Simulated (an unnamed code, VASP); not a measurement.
# Cross-check of CO2 between VASP and the unnamed code, part 2 of 2

One calculation is typed for both programs; each brings its own data sets. How far apart do they land? The cell is taken from a series of runs on this material, whose earlier steps may have relaxed, scaled, displaced or heated it; both programs get it as it stands.

VASP 6.6.1 and the unnamed code.

So far: The structure; VASP: G0W0 gap, r2SCAN.

**3. The unnamed code: G0W0 gap, r2SCAN**

Level of this step: the unnamed code beside VASP: G0W0 on Kohn-Sham DFT, plane waves, r2SCAN (unnamed code).

The unnamed code runs on its default PAW (the set named soft_2) files.

The same cell, functional and mesh now go to the unnamed code, which takes its cutoff from its data sets.

File input.yaml:

```yaml
crystal:
  lattice:
    - [4.22721279, 0.0, 0.0]
    - [0.0, 4.22721279, 0.0]
    - [0.0, 0.0, 4.68777159]
  atoms:
    - { symbol: C, position: [0.5, 0.5, 0.5] }
    - { symbol: C, position: [0.0, 0.0, 0.0] }
    - { symbol: O, position: [0.3059508134, 0.6940491866, 0.5] }
    - { symbol: O, position: [0.6940491866, 0.3059508134, 0.5] }
    - { symbol: O, position: [0.1940491866, 0.1940491866, 0.0] }
    - { symbol: O, position: [0.8059508134, 0.8059508134, 0.0] }
kpoints:
  mp_grid: { grid: [2, 2, 2] }
hamiltonian:
  xc: r2scan
scf:
  occupations: { method: fixed }
gw:
  n_empty_bands: 88
  ecut_chi: 60.0
  qp_bands: [v1, c1]
  qp_kpoints: band_edges
  screening: { model: contour_deformation }
```

The run is started by

```
dft run input.yaml --threads 2 --pin off --max-ram 36864MiB --backend cpu --events-out ev --progress --plain --runs-dir out
```

Numbers of over 12 decimals in the logs are rounded to 6 here.

Log:

```text
Engine: dft, aarch64-unknown-linux-gnu
Pseudopotentials: kind: paw
Pseudopotential: C, paw, valence charge 4, recommended cutoff 500 eV (meta_gga), C.paw
Pseudopotential: O, paw, valence charge 6, recommended cutoff 500 eV (meta_gga), O.paw
Functional definition: r2SCAN
  parameter k0 = 0.174
  parameter k1 = 0.065
  parameter a1 = 4.9479
  exchange = r2scan_x(k0 = k0, k1 = k1, a1 = a1)
  correlation = r2scan_c
Crystal: 6 atoms, lattice volume = 83.767 Å³
Basis set: ecut = 500 eV, 2137 PW (Γ), exchange–correlation on 128×128×144 points (64 copies of the dense FFT grid, shifted against one another)
Bands: 22, of which v1, the nominal top of the filled ones, is band 16 counted from 1 (15 counted from 0)
Symmetry: 16 space group operations
Space group: P42/mnm (ITA 136), of the structure as read, at distance tolerance 4.4e-5 Å
k-points: 6 of 8
Non-local potential: C, projectors of the file, l = 0: 2, l = 1: 2, l = 2: 1
Non-local potential: O, projectors of the file, l = 0: 2, l = 1: 2, l = 2: 1
PAW form: soft (Blöchl's): semilocal exchange-correlation on the pseudo side does not see the compensation charge
PAW frozen core: C, regenerated for the run's functional (the file was generated under x = pbe(κ = 0.804, μ = 0.219515), c = pbe(β = 0.066725))
PAW frozen core: O, regenerated for the run's functional (the file was generated under x = pbe(κ = 0.804, μ = 0.219515), c = pbe(β = 0.066725))
PAW one-centre angular grid: C, 302 points (default); XC on 239 of its mesh's 2573 points in the sphere
PAW one-centre angular grid: O, 302 points (default); XC on 160 Gauss nodes
Initial density: superposition of atomic densities (neutral atoms: chi_scale 0, normalization atom), corrected by the library's trained network
Initial wavefunctions: pseudopotential atomic-orbital guess
Functional: x = r2scan, c = r2scan; τ floored in thin density (d = 2e-4 eV/Å³)
SCF iter   1: F=—  HF=-2775.368362 eV  |F-HF|=—  |Δ(HF+E_count)|=         —  Δρ=8.70e-3  dr2=4.48e-2  dr2_τ=1.02e0  ethr=1.77e-3  ⟨swp⟩=4.7  Hψ=603  notcnv=0  defer=12
preconditioner: auto → Resta (q_TF=auto, 2.324 Å⁻¹)  ε∞=2.8  [insulator: Δε(μ)=7.280 eV  Ē_g=17.284 eV  n_scr=18 (ndim 8)  ℏωp=23.0 eV  f_vac=0.144  ε∞_Penn≈2.8]
SCF iter   2: F=—  HF=-2775.406323 eV  |F-HF|=—  |Δ(HF+E_count)|=   3.80e-2  Δρ=4.57e-3  dr2=5.98e-3  dr2_τ=1.94e-3  ethr=1.40e-4  ⟨swp⟩=2.0  Hψ=282  notcnv=0  defer=24
SCF iter   3: F=—  HF=-2775.402917 eV  |F-HF|=—  |Δ(HF+E_count)|=   3.41e-3  Δρ=1.38e-3  dr2=9.64e-4  dr2_τ=2.12e-4  ethr=1.87e-5  ⟨swp⟩=2.3  Hψ=223  notcnv=0  defer=24
SCF iter   4: F=—  HF=-2775.402567 eV  |F-HF|=—  |Δ(HF+E_count)|=   3.49e-4  Δρ=3.29e-4  dr2=5.22e-5  dr2_τ=6.23e-6  ethr=3.01e-6  ⟨swp⟩=2.2  Hψ=208  notcnv=0  defer=24
SCF iter   5: F=—  HF=-2775.402582 eV  |F-HF|=—  |Δ(HF+E_count)|=   1.50e-5  Δρ=8.27e-5  dr2=3.92e-6  dr2_τ=7.61e-7  ethr=1.63e-7  ⟨swp⟩=2.2  Hψ=211  notcnv=0  defer=11
SCF iter   6: F=—  HF=-2775.402583 eV  |F-HF|=—  |Δ(HF+E_count)|=   1.14e-6  Δρ=1.96e-5  dr2=2.73e-7  dr2_τ=1.29e-8  ethr=1.22e-8  ⟨swp⟩=3.0  Hψ=245  notcnv=0  defer=11
SCF iter   7: F=-2775.402584 eV  HF=-2775.402584 eV  |F-HF|=1.19e-10  |Δ(HF+E_count)|=   3.39e-7  Δρ=4.37e-6  dr2=8.30e-9  dr2_τ=1.57e-9  ethr=3.13e-10  ⟨swp⟩=8.2  Hψ=469  notcnv=0
SCF 1 converged in 7 iterations: F = -2775.402584 eV  dr2 = 8.30e-9
  greatest PAW one-centre occupation: 0.890 electrons in one spin orbital (limit 2), on the O atom at site 5 (counted from 0), in its partial waves of l = 0
NSCF: frozen V_eff on 6 k-points
G₀W₀ screening: q 1/6
[... further progress lines ...]
SCF converged after 7 iterations
Free energy (F): -2775.402584 eV
Harris-Foulkes:  -2775.402584 eV  (|F-HF|=1.19e-10)
Internal energy: -2775.402584 eV  (E = F + TS)
E sigma→0 (E₀):  -2775.402584 eV
Fermi energy:    -1.999378 eV
--- Per-component energies (eV) ---
  E_band       = -312.991420
  E_kinetic    = 874.473506
  E_local      = -2334.589029  (includes V_loc(G=0)·N_el)
  E_nonlocal   = 247.404950
  E_hartree    = 784.793904
  E_xc         = -378.886964
  E_vxc        = -544.758107  (∫ρ·V_xc dr)
  E_paw        = -842.724111  (= ΣΔE_a)
  E_vpaw       = -162.754139  (= ΣTr[D̂ρ^β])
  E_aug_tail   = 0.003990  (compensation charges beyond the density's cutoff)
  E_vtau       = 37.640978  (kinetic-family band-sum trace: ∫τ·v_τ [+ j·A + Jᵃ·Aᵃ] dr)
  E_ewald      = -1125.701518
  E_core_change = -0.177311  (= ΣΔE_core)
  E_smearing   = -0.000000  (= −TS)
  E_closure    = -0.000000  (closes the sum)
  Σ components = -2775.402584   (vs F -2775.402584, Δ=0.00e0)
--- Band table (eV; the first three rows and the last of 6) ---
  k-point 0: bands = [... 12 lower, -3.3954, -2.5488, -2.4747, -2.4747, 5.2569, 6.2968, 6.7185, 6.7185, ... 2 higher]
  k-point 1: bands = [... 12 lower, -2.9883, -2.9883, -2.4744, -2.4744, 6.7183, 6.7183, 6.8621, 6.8621, ... 2 higher]
  k-point 2: bands = [... 12 lower, -2.5265, -2.5265, -2.4876, -2.4876, 6.9168, 6.9168, 7.0576, 7.0576, ... 2 higher]
  k-point 5: bands = [... 12 lower, -2.5168, -2.5168, -1.9994, -1.9994, 6.5203, 6.5203, 7.2096, 7.2096, ... 2 higher]
--- G₀W₀: contour deformation, 5 samples at zero and on the imaginary axis and 1 off it, 8 q-points, 88 empty bands' worth ---
  eigenvalues of the whole cell's RPA ε∞ on this k-mesh (on a slab, of 1 + 4πα/V) = 1.6425, 1.9944, 1.9944; static W/v taken at q = 0 is 0.529377
  gw.qp_kpoints: band_edges: 6 of 6 stored k-points solved, in 1 pass; an edge of the gap read off the rows below is read off those points alone
    ik  band        ε_KS         Σx   Σc(E_QP)       V_xc       Z   E_QP_lin       E_QP  E_QP is
     0    16     -2.4747   -25.9365     3.4209   -20.8416  0.8380    -4.1670    -4.1488  root
     0    17      5.2569    -6.0709    -3.0482   -10.6916  0.8924     6.8406     6.8294  root
     1    16     -2.4744   -25.9215     3.4229   -20.8351  0.8379    -4.1558    -4.1378  root
     1    17      6.7183    -8.2614    -3.0847   -14.0966  0.8730     9.5087     9.4688  root
     2    16     -2.4876   -25.9420     3.4264   -20.8513  0.8378    -4.1700    -4.1520  root
     2    17      6.9168   -10.3577    -2.8497   -16.3916  0.8636    10.1572    10.1010  root
     3    16     -2.2640   -26.2081     3.4100   -21.1639  0.8382    -3.9152    -3.8982  root
     3    17      6.7899   -10.7443    -2.8630   -16.9500  0.8612    10.1945    10.1326  root
     4    16     -2.0013   -26.5044     3.3984   -21.5170  0.8385    -3.6061    -3.5904  root
     4    17      7.0875   -10.8988    -2.9588   -17.2409  0.8592    10.5375    10.4708  root
     5    16     -1.9994   -26.5106     3.3993   -21.5229  0.8384    -3.6035    -3.5878  root
     5    17      6.5203    -9.9163    -2.8672   -15.8312  0.8669     9.6165     9.5680  root
```

It took 6.5 s on 2 threads of Arm Neoverse V1, shared host; peak memory 0.41 GiB.

**4. Side by side**

Known differences besides the potentials themselves: VASP keeps PBE cores, the unnamed code makes them for the functional; fixed occupations in the unnamed code, narrow Gaussian smearing in VASP; the cutoff is 500 eV in the unnamed code and 440 eV in VASP; the unnamed code integrates over frequency by contour deformation, VASP on a grid of NOMEGA points; the unnamed code's G0W0 levels solve the quasiparticle equation, VASP's are linearised. Total energies have different zeros and are not compared.

Both answers:

```csv
quantity,unnamed code,VASP,difference
G0W0 gap on the mesh (eV),10.42,10.50,-0.08
Kohn-Sham gap under it (eV),7.26,7.24,+0.01
```

**5. What came out**

| Item | Value |
| --- | --- |
| difference in G0W0 gap on the mesh (G0W0 gap, r2SCAN) | -0.078 eV |

The difference in G0W0 gap on the mesh is -0.078 eV (G0W0 gap, r2SCAN). Such differences can come from data sets, numerical settings and the points named under the comparisons, not from the functional's error against experiment.

[Lines on the potential files, build, host, timing and source positions are cut from VASP's logs without a mark.]

[Logs are printed without paths, hosts, clocks, repeated set-up lines and the standing remarks that a program may print on its own settings, such as how far it seeks lower states.]

[Hosts, paths, dates, database ids (printed as entryN), source tags and the programs' standing remarks are cut or masked in the printed files.]
